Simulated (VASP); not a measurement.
# SrTe (Pm-3m) in VASP: further runs

Aim: see how the results for SrTe move with the level of theory and the settings. Levels: r2SCAN, LDA. Tasks: G0W0 quasiparticle levels, evGW0 quasiparticle levels.

Everything below comes from runs of VASP 6.6.1. Logs are shortened: lines on timing, memory, paths and dates and some standing lists are left out, and cuts for length are marked.

### 1 Starting point

It takes space group Pm-3m (No. 221, cubic). The conventional cell has a = 4.088 Å, b = 4.088 Å, c = 4.088 Å, α = 90.00°, β = 90.00°, γ = 90.00°. Around Te (site symmetry m-3m) lie 8 Sr at 3.54 Å. Sr (site symmetry m-3m) is surrounded by 8 Te at 3.54 Å.

The cell comes from a database or a generator and needn't be the stable form of this composition.

### 2 G0W0 quasiparticle levels, r2SCAN

POSCAR

```
SrTe
1.0
    4.0879160000      0.0000000000      0.0000000000
    0.0000000000      4.0879160000      0.0000000000
    0.0000000000      0.0000000000      4.0879160000
Te Sr
1 1
Direct
    0.5000000000      0.5000000000      0.5000000000
    0.0000000000      0.0000000000      0.0000000000
```

INCAR.step1

```
  ALGO = Normal
  EDIFF = 1E-8
  ENCUT = 450
  ISMEAR = 0
  LASPH = True
  LCHARG = False
  LMIXTAU = True
  LREAL = False
  LWAVE = True
  METAGGA = R2SCAN
  NELM = 80
  PREC = Accurate
  SIGMA = 0.01
```

INCAR.step2

```
  ALGO = Exact
  EDIFF = 1E-8
  ENCUT = 450
  ISMEAR = 0
  ISTART = 1
  LASPH = True
  LCHARG = False
  LMIXTAU = True
  LOPTICS = True
  LREAL = False
  LWAVE = True
  METAGGA = R2SCAN
  NBANDS = 264
  NELM = 1
  PREC = Accurate
  SIGMA = 0.01
```

INCAR.step3

```
  ALGO = EVGW0
  EDIFF = 1E-8
  ENCUT = 450
  ENCUTGW = 200
  ISMEAR = 0
  ISTART = 1
  LASPH = True
  LCHARG = False
  LMIXTAU = True
  LREAL = False
  LWAVE = False
  METAGGA = R2SCAN
  NBANDS = 264
  NBANDSGW = 16
  NELMGW = 1
  NOMEGA = 48
  PREC = Accurate
  PRECFOCK = Fast
  SIGMA = 0.01
```

KPOINTS

```
k-points
0
Gamma
  4 4 4
```

Potentials or basis: VASP PAW PBE potentials, release 64 (Te_GW, Sr_sv_GW).

Started as:

```
$ cat potpaw_PBE.64/Te_GW/POTCAR potpaw_PBE.64/Sr_sv_GW/POTCAR > POTCAR
$ cp INCAR.step1 INCAR
$ mpirun -np 1 vasp_std > vasp.out
$ cp INCAR.step2 INCAR
$ mpirun -np 1 vasp_std > vasp.out
$ cp INCAR.step3 INCAR
$ mpirun -np 1 vasp_std > vasp.out
```

OUTCAR:

```text
EDIFF = 1E-8
   ENCUT = 450
   ENCUTGW = 200
   ISMEAR = 0
   ISTART = 1
   LASPH = True
   LREAL = False
   METAGGA = R2SCAN
   NELMGW = 1
   PREC = Accurate
   PRECFOCK = Fast

 ion  position               nearest neighbor table
   1  0.500  0.500  0.500-   2 3.54   2 3.54   2 3.54   2 3.54   2 3.54   2 3.54   2 3.54   2 3.54

   2  0.000  0.000  0.000-   1 3.54   1 3.54   1 3.54   1 3.54   1 3.54   1 3.54   1 3.54   1 3.54

  LATTYP: Found a simple cubic cell.
 ALAT       =     4.0879160000

  Lattice vectors:

 A1 = (   4.0879160000,   0.0000000000,   0.0000000000)
 A2 = (   0.0000000000,   4.0879160000,   0.0000000000)
 A3 = (   0.0000000000,   0.0000000000,   4.0879160000)

Analysis of symmetry for initial positions (statically):
=====================================================================
 Subroutine PRICEL returns:
 Original cell was already a primitive cell.

 Routine SETGRP: Setting up the symmetry group for a
 simple cubic supercell.

 Subroutine GETGRP returns: Found 48 space group operations
 (whereof 48 operations were pure point group operations)
 out of a pool of 48 trial point group operations.

The static configuration has the point symmetry O_h .

Analysis of symmetry for dynamics (positions and initial velocities):
=====================================================================
 Subroutine PRICEL returns:
 Original cell was already a primitive cell.

 Routine SETGRP: Setting up the symmetry group for a
 simple cubic supercell.

 Subroutine GETGRP returns: Found 48 space group operations
 (whereof 48 operations were pure point group operations)
 out of a pool of 48 trial point group operations.

The dynamic configuration has the point symmetry O_h .

 Subroutine INISYM returns: Found 48 space group operations
 (whereof 48 operations are pure point group operations),
 and found     1 'primitive' translations

----------------------------------------------------------------------------------------

                                     Primitive cell

  volume of cell :      68.3134

  direct lattice vectors                    reciprocal lattice vectors
     4.087916000  0.000000000  0.000000000     0.244623422  0.000000000  0.000000000
     0.000000000  4.087916000  0.000000000     0.000000000  0.244623422  0.000000000
     0.000000000  0.000000000  4.087916000     0.000000000  0.000000000  0.244623422

  length of vectors
     4.087916000  4.087916000  4.087916000     0.244623422  0.244623422  0.244623422

  position of ions in fractional coordinates (direct lattice)
     0.500000000  0.500000000  0.500000000
     0.000000000  0.000000000  0.000000000

  ion indices of the primitive-cell ions
   primitive index   ion index
                 1           1
                 2           2

----------------------------------------------------------------------------------------

 KPOINTS: k-points

Automatic generation of k-mesh.
 Grid dimensions read from file:
 generate k-points for:    4    4    4

 Generating k-lattice:

  Cartesian coordinates                     Fractional coordinates (reciprocal lattice)
     0.061155855  0.000000000  0.000000000     0.250000000  0.000000000  0.000000000
     0.000000000  0.061155855  0.000000000     0.000000000  0.250000000  0.000000000
     0.000000000  0.000000000  0.061155855     0.000000000  0.000000000  0.250000000

  Length of vectors
     0.061155855  0.061155855  0.061155855

  Shift w.r.t. Gamma in fractional coordinates (k-lattice)
     0.000000000  0.000000000  0.000000000

 Subroutine IBZKPT returns following result:
 ===========================================

 Found     10 irreducible k-points:

 Following reciprocal coordinates:
            Coordinates               Weight
  0.000000  0.000000  0.000000      1.000000
  0.250000  0.000000  0.000000      6.000000
  0.500000  0.000000  0.000000      3.000000
  0.250000  0.250000  0.000000     12.000000
  0.500000  0.250000  0.000000     12.000000
  0.500000  0.500000  0.000000      3.000000
  0.250000  0.250000  0.250000      8.000000
  0.500000  0.250000  0.250000     12.000000
  0.500000  0.500000  0.250000      6.000000
  0.500000  0.500000  0.500000      1.000000
   k-points           NKPTS =     10   k-points in BZ     NKDIM =     64   number of bands    NBANDS=    264
   number of dos      NEDOS =    301   number of ions     NIONS =      2
   total plane-waves  NPLWV =  21952
   dimension x,y,z NGX =    28 NGY =   28 NGZ =   28
   dimension x,y,z NGXF=    56 NGYF=   56 NGZF=   56
   ions per type =               1   1
   NGX,Y,Z   is equivalent  to a cutoff of  11.39, 11.39, 11.39 a.u.
   NGXF,Y,Z  is equivalent  to a cutoff of  22.77, 22.77, 22.77 a.u.
 SYSTEM =  unknown system
   PREC   = accura    normal or accurate (medium, high low for compatibility)
   ISTART =      1    job   : 0-new  1-cont  2-samecut
   ICHARG =      0    charge: 1-file 2-atom 10-const
   ISPIN  =      1    spin polarized calculation?
   LNONCOLLINEAR =      F non collinear calculations
   LSORBIT =      F    spin-orbit coupling
   LASPH  =      T    aspherical Exc in radial PAW
   ENCUT  =  450.0 eV  33.07 Ry    5.75 a.u.   7.07  7.07  7.07*2*pi/ulx,y,z
   NELM   =     60;   NELMIN=  2; NELMDL=  0     # of ELM steps
   EDIFF  = 0.1E-07   stopping-criterion for ELM
   LREAL  =      F    real-space projection
   EDIFFG = 0.1E-06   stopping-criterion for IOM
   NSW    =      0    number of steps for IOM
   IBRION =     -1    ionic relax: 0-MD 1-quasi-New 2-CG
   NFREE  =      0    steps in history (QN), initial steepest desc. (CG)
   ISIF   =      0    stress and relaxation
   ISYM   =      3    0-nonsym 1-usesym 2-fastsym
   POTIM  = 0.5000    time-step for ionic-motion
   TEBEG  =    0.0;   TEEND  =   0.0 temperature during run
   PSTRESS=    0.0 pullay stress
   NELECT =      16.0000    total number of electrons
   NUPDOWN=      -1.0000    fix difference up-down
   EMIN   =  10.00;   EMAX   =-10.00  energy-range for DOS
   EFERMI =   0.00;   METHOD = LEGACY
   ISMEAR =     0;   SIGMA  =   0.01  broadening in eV -4-tet -1-fermi 0-gaus
   EFERMI_NEDOS =   21; number of points for ismear=-14 and -15
   IALGO  =     38    algorithm
   IMIX   =      4    mixing-type and parameters
     AMIX     =   0.40;   BMIX     =  1.00
     AMIX_MAG =   1.60;   BMIX_MAG =  1.00
  volume/ion in A,a.u.               =      34.16       230.50
  Fermi-wavevector in a.u.,A,eV,Ry     =   1.009128  1.906975 13.855344  1.018339
  Thomas-Fermi vector in A             =   2.142037
   LORBIT       =      0    0 simple, 1 ext, 2 COOP (PROOUT), +10 PAW based schemes
   METAGGA = R2SCAN    functional components
   LHFCALC =     T    Hartree Fock is set to
   PRECFOCK=fast      Normal, Fast or Accurate (Low or Medium for compatibility)
   ENCUT4O =  -1.0   cutoff for four orbital integrals eV
   NKREDX  =     1    reduce k-point grid by
   NKREDY  =     1    reduce k-point grid by
   NKREDZ  =     1    reduce k-point grid by
   AEXX    =    1.0000 exact exchange contribution
   HFSCREEN=    0.0000 screening length (either q_TF or 0.3 A-1)
   HFSCREENC=   0.0000 screening length for correlation (either q_TF or 0.3 A-1)
   ENCUTFOCK=  -1.0 apply spherical cutoff to Coloumb kernel
   IVDW    =     0    specifies the selected vdW correction
   LEPSILON=     F    determine dielectric tensor
   LRPA    =     F    only Hartree local field effects (RPA)
   LRPAFORCE           =     F    calculate RPA forces
   ENCUTGW             = 200.0    cutoff for response function in eV
   ENCUTGWSOFT         = 160.0    soft cutoff for Coulomb kernel in GW response function in eV
   ENCUTLF             =  -1.0    cutoff for local field effects
   NELMGW              =     1    number of iterations in solving QP/BSE equation
   NELMHF              =     1    number of iterations in the inner HF iteration
   NKREDLFX            =     1    NKREDLFY  =   1   NKREDLFZ  =   1
 non-spin polarized calculation
 Gauss-broadening in eV      SIGMA  =   0.01
  energy-cutoff  :      450.00
  volume of cell :       68.31
 maximum number of plane-waves:      1498
  NGX = 16; NGY = 16; NGZ = 16
   NGX = 15   NGY = 15   NGZ = 15
 maximum number of plane-waves:       461

 QP shifts <psi_nk| G(iteration)W_0 |psi_nk>: iteration 1
 for sc-GW calculations column KS-energies equals QP-energies in previous step
 and V_xc(KS)=  KS-energies - (<T + V_ion + V_H > + <T+V_H+V_ion>^1  + <V_x>^1)

 k-point   1 :       0.0000    0.0000    0.0000
  band No.  KS-energies  QP-energies   sigma(KS)   V_xc(KS)     V^pw_x(r,r')   Z            occupation Imag(sigma)

      1     -32.1539     -32.6511     -19.5690     -18.7304     -28.9222       0.5928       2.0000       1.0670
      2     -13.4506     -14.8542     -19.2205     -17.2877     -23.0814       0.7262       2.0000       0.3751
      3     -13.4506     -14.8542     -19.2205     -17.2877     -23.0814       0.7262       2.0000       0.3751
      4     -13.4506     -14.8542     -19.2205     -17.2877     -23.0814       0.7262       2.0000       0.3751
      5      -6.2327      -6.8024     -12.2063     -11.4053     -17.1295       0.7113       2.0000       1.2575
      6       4.4053       3.7091     -11.6421     -10.7413     -12.7402       0.7729       2.0000       0.1498
[... 8 lines left out ...]
     15      14.1849      14.5855      -9.2037      -9.7221      -4.3513       0.7729       0.0000      -0.4389
     16      14.1849      14.5855      -9.2037      -9.7221      -4.3513       0.7729       0.0000      -0.4389

 k-point   2 :       0.2500    0.0000    0.0000
  band No.  KS-energies  QP-energies   sigma(KS)   V_xc(KS)     V^pw_x(r,r')   Z            occupation Imag(sigma)

      1     -32.1496     -32.6473     -19.5737     -18.7356     -28.9255       0.5939       2.0000       1.0669
      2     -13.5489     -14.9336     -19.0494     -17.1311     -22.9756       0.7218       2.0000       0.4110
      3     -13.4409     -14.8432     -19.2308     -17.3020     -23.0871       0.7270       2.0000       0.3711
      4     -13.4409     -14.8432     -19.2308     -17.3020     -23.0871       0.7270       2.0000       0.3711
      5      -5.9071      -6.4704     -12.4277     -11.6379     -17.1995       0.7132       2.0000       1.1826
      6       2.1883       1.4207     -10.7202      -9.7068     -12.2696       0.7575       2.0000       0.2168
[... 8 lines left out ...]
     15      12.0441      12.1527      -8.1065      -8.2454      -3.6958       0.7818       0.0000      -0.3089
     16      14.7311      14.8667      -8.9405      -9.1148      -3.9644       0.7783       0.0000      -0.5288

 k-point   3 :       0.5000    0.0000    0.0000
  band No.  KS-energies  QP-energies   sigma(KS)   V_xc(KS)     V^pw_x(r,r')   Z            occupation Imag(sigma)

      1     -32.1452     -32.6441     -19.5784     -18.7407     -28.9287       0.5956       2.0000       1.0668
      2     -13.6438     -15.0115     -18.8904     -16.9867     -22.8795       0.7185       2.0000       0.4460
      3     -13.4311     -14.8324     -19.2407     -17.3164     -23.0917       0.7282       2.0000       0.3671
      4     -13.4311     -14.8324     -19.2407     -17.3164     -23.0917       0.7282       2.0000       0.3671
      5      -5.5254      -6.0722     -12.7060     -11.9392     -17.3067       0.7132       2.0000       1.0977
      6       0.8479       0.0331     -10.4449      -9.3515     -12.5573       0.7452       2.0000       0.3167
[... 114 lines left out ...]
      1     -32.1328     -32.6373     -19.5953     -18.7550     -28.9375       0.6004       2.0000       1.0679
      2     -13.5807     -14.9760     -19.0412     -17.1085     -22.9378       0.7220       2.0000       0.3883
      3     -13.5807     -14.9760     -19.0412     -17.1085     -22.9378       0.7220       2.0000       0.3883
      4     -13.4918     -14.8898     -19.1563     -17.2332     -23.0202       0.7269       2.0000       0.3696
      5      -5.0700      -5.5890     -12.6317     -11.9065     -17.1325       0.7156       2.0000       1.0526
      6       1.9648       1.2122     -11.0206     -10.0209     -12.8068       0.7528       2.0000       0.2372
[... 8 lines left out ...]
     15      12.8642      13.1700      -9.8389     -10.2387      -4.7854       0.7651       0.0000      -0.4750
     16      12.8642      13.1700      -9.8389     -10.2387      -4.7854       0.7651       0.0000      -0.4750

 k-point  10 :       0.5000    0.5000    0.5000
  band No.  KS-energies  QP-energies   sigma(KS)   V_xc(KS)     V^pw_x(r,r')   Z            occupation Imag(sigma)

      1     -32.1288     -32.6342     -19.6010     -18.7596     -28.9406       0.6007       2.0000       1.0676
      2     -13.5657     -14.9524     -19.0546     -17.1336     -22.9399       0.7218       2.0000       0.3766
      3     -13.5657     -14.9524     -19.0546     -17.1336     -22.9399       0.7218       2.0000       0.3766
      4     -13.5657     -14.9524     -19.0546     -17.1336     -22.9399       0.7218       2.0000       0.3766
      5      -4.7845      -5.2948     -12.7662     -12.0545     -17.1513       0.7171       2.0000       0.9989
      6       1.8255       1.0854     -10.8743      -9.8892     -12.6668       0.7513       2.0000       0.2441
[... 8 lines left out ...]
     15      12.1158      12.7805     -11.1762     -12.0607      -6.1439       0.7514       0.0000      -0.3621
     16      12.1158      12.7805     -11.1762     -12.0607      -6.1439       0.7514       0.0000      -0.3621
```

It took 6.2 min on 1 thread of Intel Xeon 6975P-C (Granite Rapids), shared host; peak memory 0.93 GiB.

What came out:

```yaml
Band_gap_on_the_k_mesh_mean-field_level: 0.89 eV, direct
Quasiparticle_gap: 1.61 eV
Least_direct_quasiparticle_gap: 1.61 eV
```

Mean-field levels at points of the mesh, in eV from the valence-band top:
| k point | band 4 | band 5 | band 6 | band 7 | band 8 | band 9 | band 10 | band 11 | band 12 |
| --- | --- | --- | --- | --- | --- | --- | --- | --- | --- |
| (0.00, 0.00, 0.00) | -18.60 | -11.38 | -0.74 | -0.74 | -0.74 | 1.30 | 1.30 | 2.46 | 5.11 |
| (0.50, 0.00, 0.00) | -18.58 | -10.67 | -4.30 | -0.94 | -0.94 | 2.27 | 4.78 | 5.40 | 5.49 |
| (0.50, 0.50, 0.00) | -18.56 | -10.46 | -3.04 | -3.04 | 0.00 | 0.89 | 3.40 | 3.49 | 3.49 |
| (0.50, 0.50, 0.50) | -18.71 | -9.93 | -3.32 | -3.32 | -3.32 | 3.76 | 3.76 | 3.76 | 6.68 |

Caveat: screening cutoff and mesh are small and nothing is extrapolated, so the quasiparticle values aren't converged; spin-orbit coupling is left out, which moves the levels of the heavy elements. A k mesh can miss the band edges.

(Continued in part 2 of 2.)

A second look at the settings:

The output of one of the VASP runs behind these results (SrTe, GW on r2SCAN, 4×4×4 mesh) holds a warning:

```
Automatic setting of frequency mesh for GW failed. Frequency mesh
properly not suitable for determining QP energies. Consider
increasing number of kpoints.
```

The frequency grid, with NOMEGA = 48 and OMEGAMAX left to VASP, is too coarse for a Kohn–Sham gap of 0.89 eV. The warning speaks of k-points, but it appears when OMEGAMAX/NOMEGA is more than about half the Kohn–Sham gap, and a denser frequency grid ends it on the same k mesh.

So the calculation was run again with these lines in the INCAR, all else as before:

```
NOMEGA = 96
OMEGAMAX = 30
```

The warning no longer appears. A third run, with NOMEGA = 192, tests whether that is enough.

|  | first run | second run | third run |
| --- | --- | --- | --- |
| quasiparticle gap (eV) | 1.61 | 1.54 | 1.52 |

The coarse grid made the gap 0.07 eV wider than the second run's. Refining further moves it by only 0.02 eV, so about 1.52 eV is the value to keep from these settings. The k mesh, the bands and the response cutoff are unchanged, so this says nothing about their convergence.

All runs used VASP 6.6.1, the later ones in a build with local bug fixes that don't change this comparison. The second took 12 min on one core of an Intel Xeon 6975P-C, on a shared host.
